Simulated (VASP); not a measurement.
# TePb (Fm-3m) in VASP: G0W0 quasiparticle levels with PBE

Aim: the G0W0 quasiparticle levels of TePb with PBE.

Program: VASP 6.6.1. These are calculated values, not measurements. Logs are shortened: lines on timing, memory, paths and dates and some standing lists are left out, and cuts for length are marked.

### Step 1. The cell of the first run

It takes space group Fm-3m (No. 225, cubic). The conventional cell has a = 6.570 Å, b = 6.570 Å, c = 6.570 Å, α = 90.00°, β = 90.00°, γ = 90.00°. Te (site symmetry m-3m) has 6 Pb at 3.28 Å within 4.3 Å. Pb (site symmetry m-3m) has 6 Te at 3.28 Å within 4.3 Å.

### Step 2. G0W0 quasiparticle levels, PBE

Input file POSCAR:

```
TePb
1.0
    0.0000000000      3.2847576113      3.2847576113
    3.2847576113      0.0000000000      3.2847576113
    3.2847576113      3.2847576113      0.0000000000
Te Pb
1 1
Direct
    0.5000000000      0.5000000000      0.5000000000
    0.0000000000      0.0000000000      0.0000000000
```

Input file INCAR.step1:

```
  PREC = Accurate
  ENCUT = 500
  EDIFF = 1E-8
  ISMEAR = 0
  SIGMA = 0.01
  LREAL = False
  LASPH = True
  NELM = 80
  ALGO = Normal
  LWAVE = True
  LCHARG = False
  GGA = PE
```

Input file INCAR.step2:

```
  PREC = Accurate
  ENCUT = 500
  EDIFF = 1E-8
  ISMEAR = 0
  SIGMA = 0.01
  LREAL = False
  LASPH = True
  NELM = 1
  ALGO = Exact
  LWAVE = True
  LCHARG = False
  GGA = PE
  NBANDS = 277
  LOPTICS = True
  ISTART = 1
```

Input file INCAR.step3:

```
  PREC = Accurate
  ENCUT = 500
  EDIFF = 1E-8
  ISMEAR = 0
  SIGMA = 0.01
  LREAL = False
  LASPH = True
  ALGO = EVGW0
  LWAVE = False
  LCHARG = False
  GGA = PE
  NELMGW = 1
  NBANDS = 277
  ENCUTGW = 140.0
  NOMEGA = 48
  PRECFOCK = Fast
  ISTART = 1
  NBANDSGW = 19
```

Input file KPOINTS:

```
Automatic mesh
0
Gamma
  6 6 6
```

Potentials or basis: VASP PAW PBE potentials, release 64 (Te_GW, Pb_d_GW).

Launch:

```console
cat potpaw_PBE.64/Te_GW/POTCAR potpaw_PBE.64/Pb_d_GW/POTCAR > POTCAR
cp INCAR.step1 INCAR
mpirun -np 1 vasp_std > vasp.out
cp INCAR.step2 INCAR
mpirun -np 1 vasp_std > vasp.out
cp INCAR.step3 INCAR
mpirun -np 1 vasp_std > vasp.out
```

OUTCAR:

```text
PREC = Accurate
   ENCUT = 500
   EDIFF = 1E-8
   ISMEAR = 0
   LREAL = False
   LASPH = True
   GGA = PE
   NELMGW = 1
   ENCUTGW = 140.0
   PRECFOCK = Fast
   ISTART = 1

 ion  position               nearest neighbor table
   1  0.500  0.500  0.500-   2 3.28   2 3.28   2 3.28   2 3.28   2 3.28   2 3.28
   2  0.000  0.000  0.000-   1 3.28   1 3.28   1 3.28   1 3.28   1 3.28   1 3.28

  LATTYP: Found a face centered cubic cell.
 ALAT       =     6.5695152226

  Lattice vectors:

 A1 = (   0.0000000000,   3.2847576113,   3.2847576113)
 A2 = (   3.2847576113,   0.0000000000,   3.2847576113)
 A3 = (   3.2847576113,   3.2847576113,   0.0000000000)

Analysis of symmetry for initial positions (statically):
=====================================================================
 Subroutine PRICEL returns:
 Original cell was already a primitive cell.

 Routine SETGRP: Setting up the symmetry group for a
 face centered cubic supercell.

 Subroutine GETGRP returns: Found 48 space group operations
 (whereof 48 operations were pure point group operations)
 out of a pool of 48 trial point group operations.

The static configuration has the point symmetry O_h .

Analysis of symmetry for dynamics (positions and initial velocities):
=====================================================================
 Subroutine PRICEL returns:
 Original cell was already a primitive cell.

 Routine SETGRP: Setting up the symmetry group for a
 face centered cubic supercell.

 Subroutine GETGRP returns: Found 48 space group operations
 (whereof 48 operations were pure point group operations)
 out of a pool of 48 trial point group operations.

The dynamic configuration has the point symmetry O_h .

 Subroutine INISYM returns: Found 48 space group operations
 (whereof 48 operations are pure point group operations),
 and found     1 'primitive' translations

----------------------------------------------------------------------------------------

                                     Primitive cell

  volume of cell :      70.8827

  direct lattice vectors                    reciprocal lattice vectors
     0.000000000  3.284757611  3.284757611    -0.152218233  0.152218233  0.152218233
     3.284757611  0.000000000  3.284757611     0.152218233 -0.152218233  0.152218233
     3.284757611  3.284757611  0.000000000     0.152218233  0.152218233 -0.152218233
[... 42 lines left out ...]
  0.166667  0.000000  0.000000      8.000000
  0.333333  0.000000  0.000000      8.000000
  0.500000  0.000000  0.000000      4.000000
  0.166667  0.166667  0.000000      6.000000
  0.333333  0.166667  0.000000     24.000000
[... 8 lines left out ...]
 -0.333333  0.333333  0.166667     24.000000
 -0.333333  0.500000  0.166667     12.000000
   k-points           NKPTS =     16   k-points in BZ     NKDIM =    216   number of bands    NBANDS=    277
   number of dos      NEDOS =    301   number of ions     NIONS =      2
   total plane-waves  NPLWV =  46656
   dimension x,y,z NGX =    36 NGY =   36 NGZ =   36
   dimension x,y,z NGXF=    72 NGYF=   72 NGZF=   72
   ions per type =               1   1
   NGX,Y,Z   is equivalent  to a cutoff of  12.88, 12.88, 12.88 a.u.
   NGXF,Y,Z  is equivalent  to a cutoff of  25.77, 25.77, 25.77 a.u.
 SYSTEM =  unknown system
   PREC   = accura    normal or accurate (medium, high low for compatibility)
   ISTART =      1    job   : 0-new  1-cont  2-samecut
   ICHARG =      0    charge: 1-file 2-atom 10-const
   ISPIN  =      1    spin polarized calculation?
   LNONCOLLINEAR =      F non collinear calculations
   LSORBIT =      F    spin-orbit coupling
   LASPH  =      T    aspherical Exc in radial PAW
   ENCUT  =  500.0 eV  36.75 Ry    6.06 a.u.   8.47  8.47  8.47*2*pi/ulx,y,z
   NELM   =     60;   NELMIN=  2; NELMDL=  0     # of ELM steps
   EDIFF  = 0.1E-07   stopping-criterion for ELM
   LREAL  =      F    real-space projection
   EDIFFG = 0.1E-06   stopping-criterion for IOM
   NSW    =      0    number of steps for IOM
   IBRION =     -1    ionic relax: 0-MD 1-quasi-New 2-CG
   NFREE  =      0    steps in history (QN), initial steepest desc. (CG)
   ISIF   =      0    stress and relaxation
   ISYM   =      3    0-nonsym 1-usesym 2-fastsym
   POTIM  = 0.5000    time-step for ionic-motion
   TEBEG  =    0.0;   TEEND  =   0.0 temperature during run
   PSTRESS=    0.0 pullay stress
   NELECT =      22.0000    total number of electrons
   NUPDOWN=      -1.0000    fix difference up-down
   EMIN   =  10.00;   EMAX   =-10.00  energy-range for DOS
   EFERMI =   0.00;   METHOD = LEGACY
   ISMEAR =     0;   SIGMA  =   0.01  broadening in eV -4-tet -1-fermi 0-gaus
   EFERMI_NEDOS =   21; number of points for ismear=-14 and -15
   IALGO  =     38    algorithm
   IMIX   =      4    mixing-type and parameters
     AMIX     =   0.40;   BMIX     =  1.00
     AMIX_MAG =   1.60;   BMIX_MAG =  1.00
  volume/ion in A,a.u.               =      35.44       239.17
  Fermi-wavevector in a.u.,A,eV,Ry     =   1.108415  2.094601 16.715898  1.228584
  Thomas-Fermi vector in A             =   2.244942
   LORBIT       =      0    0 simple, 1 ext, 2 COOP (PROOUT), +10 PAW based schemes
   GGA     = PE    functional components
   LHFCALC =     T    Hartree Fock is set to
   PRECFOCK=fast      Normal, Fast or Accurate (Low or Medium for compatibility)
   ENCUT4O =  -1.0   cutoff for four orbital integrals eV
   NKREDX  =     1    reduce k-point grid by
   NKREDY  =     1    reduce k-point grid by
   NKREDZ  =     1    reduce k-point grid by
   AEXX    =    1.0000 exact exchange contribution
   HFSCREEN=    0.0000 screening length (either q_TF or 0.3 A-1)
   HFSCREENC=   0.0000 screening length for correlation (either q_TF or 0.3 A-1)
   ENCUTFOCK=  -1.0 apply spherical cutoff to Coloumb kernel
   IVDW    =     0    specifies the selected vdW correction
   LEPSILON=     F    determine dielectric tensor
   LRPA    =     F    only Hartree local field effects (RPA)
   LRPAFORCE           =     F    calculate RPA forces
   ENCUTGW             = 140.0    cutoff for response function in eV
   ENCUTGWSOFT         = 112.0    soft cutoff for Coulomb kernel in GW response function in eV
   ENCUTLF             =  -1.0    cutoff for local field effects
   NELMGW              =     1    number of iterations in solving QP/BSE equation
   NELMHF              =     1    number of iterations in the inner HF iteration
   NKREDLFX            =     1    NKREDLFY  =   1   NKREDLFZ  =   1
 non-spin polarized calculation
 Gauss-broadening in eV      SIGMA  =   0.01
  energy-cutoff  :      500.00
  volume of cell :       70.88
 maximum number of plane-waves:      1820
 NGX is ok and might be reduce to    36
  NGX = 20; NGY = 20; NGZ = 20
   NGX = 17   NGY = 17   NGZ = 17
 maximum number of plane-waves:       283

 QP shifts <psi_nk| G(iteration)W_0 |psi_nk>: iteration 1
 for sc-GW calculations column KS-energies equals QP-energies in previous step
 and V_xc(KS)=  KS-energies - (<T + V_ion + V_H > + <T+V_H+V_ion>^1  + <V_x>^1)

 k-point   1 :       0.0000    0.0000    0.0000
  band No.  KS-energies  QP-energies   sigma(KS)   V_xc(KS)     V^pw_x(r,r')   Z            occupation Imag(sigma)

      1    -135.8280    -162.8236     -28.9314       5.4461     -36.1556       0.7853       2.0000       1.7547
      2     -13.1158     -21.9550     -20.9746      -9.8739     -25.3080       0.7963       2.0000       1.1980
      3     -13.1158     -21.9550     -20.9746      -9.8739     -25.3080       0.7963       2.0000       1.1980
      4     -13.1103     -21.9821     -20.9500      -9.8459     -25.2416       0.7990       2.0000       1.1772
      5     -13.1103     -21.9821     -20.9500      -9.8459     -25.2416       0.7990       2.0000       1.1772
      6     -13.1103     -21.9821     -20.9500      -9.8459     -25.2416       0.7990       2.0000       1.1772
[... 343 lines left out ...]
      5     -13.0966     -21.9533     -20.9720      -9.8504     -25.2619       0.7964       2.0000       1.1749
      6     -13.0890     -21.9406     -20.9855      -9.8534     -25.2743       0.7952       2.0000       1.1732
[... 11 lines left out ...]
     18      14.9404      15.5517      -8.3984      -9.1197      -3.7598       0.8475       0.0000      -1.1824
     19      15.0351      15.7054      -7.1319      -7.9251      -2.4978       0.8450       0.0000      -1.1724
```

OUTCAR.step1:

```text
PREC = Accurate
   ENCUT = 500
   EDIFF = 1E-8
   ISMEAR = 0
   LREAL = False
[... 499 lines left out ...]
      3.28476      3.28476      3.28476         0.000000     -0.000000      0.000000
      0.00000      0.00000      0.00000        -0.000000      0.000000     -0.000000
 -----------------------------------------------------------------------------------
    total drift:                               -0.000000      0.000000      0.000000

  FREE ENERGIE OF THE ION-ELECTRON SYSTEM (eV)
  ---------------------------------------------------
  free  energy   TOTEN  =        -7.5223201678 eV

  energy  without entropy=       -7.5223201678  energy(sigma->0) =       -7.52232017
```

OUTCAR.step2:

```text
PREC = Accurate
   ENCUT = 500
   EDIFF = 1E-8
   ISMEAR = 0
   LREAL = False
[... 961 lines left out ...]
     0.00000    28.17804    28.17804    28.17804    -0.00000    -0.00000     0.00000
     3.24968   -12.22834   -12.22834   -12.22834     0.00000     0.00000    -0.00000
     6.49937    -0.25368    -0.25368    -0.25368     0.00000     0.00000    -0.00000
     9.74905    -1.23892    -1.23892    -1.23892     0.00000     0.00000    -0.00000
    12.99874    -0.22343    -0.22343    -0.22343     0.00000     0.00000    -0.00000
    16.24842     0.32756     0.32756     0.32756     0.00000     0.00000    -0.00000
[... 92 lines left out ...]
   318.46902     0.99432     0.99432     0.99432     0.00000     0.00000    -0.00000
   321.71871     0.99445     0.99445     0.99445     0.00000     0.00000    -0.00000
```

Run time: 1.9 h. Hardware: 1 thread of Intel Xeon Platinum 8259CL at 2.50GHz (Skylake/Cascade Lake), shared host; peak memory 2.4 GiB.

What came out:

* Quasiparticle gap: 1.80 eV
* Least direct quasiparticle gap: 1.80 eV
* Band gap of the starting levels on the mesh: 0.83 eV
* Least direct gap of the starting levels on the mesh: 0.83 eV

Caveat: screening cutoff and mesh are small and nothing is extrapolated, so the quasiparticle values aren't converged; spin-orbit coupling is left out, which moves the levels of the heavy elements.

A second look at the settings:

There is a warning in the output of the VASP run above:

```
Automatic setting of frequency mesh for GW failed. Frequency mesh
properly not suitable for determining QP energies. Consider
increasing number of kpoints.
```

The frequency grid, with NOMEGA = 48 and OMEGAMAX left to VASP, is too coarse for a Kohn–Sham gap of 0.83 eV. The warning speaks of k-points, but it appears when OMEGAMAX/NOMEGA is more than about half the Kohn–Sham gap, and a denser frequency grid ends it on the same k mesh.

The run was repeated with these lines in the INCAR, and nothing else changed:

```
NOMEGA = 96
OMEGAMAX = 30
```

The warning no longer appears. A third run, with NOMEGA = 192, tests whether that is enough.

|  | first run | second run | third run |
| --- | --- | --- | --- |
| quasiparticle gap (eV) | 1.80 | 1.19 | 1.17 |

The coarse grid made the gap 0.61 eV wider than the second run's. Refining further moves it by only 0.02 eV, so about 1.17 eV is the value to keep from these settings. The k mesh, the bands and the response cutoff are unchanged, so this says nothing about their convergence.

All runs used VASP 6.6.1, the later ones in a build with local bug fixes that don't change this comparison. The second took 66 min on one core of an Intel Xeon 6975P-C, on a shared host.
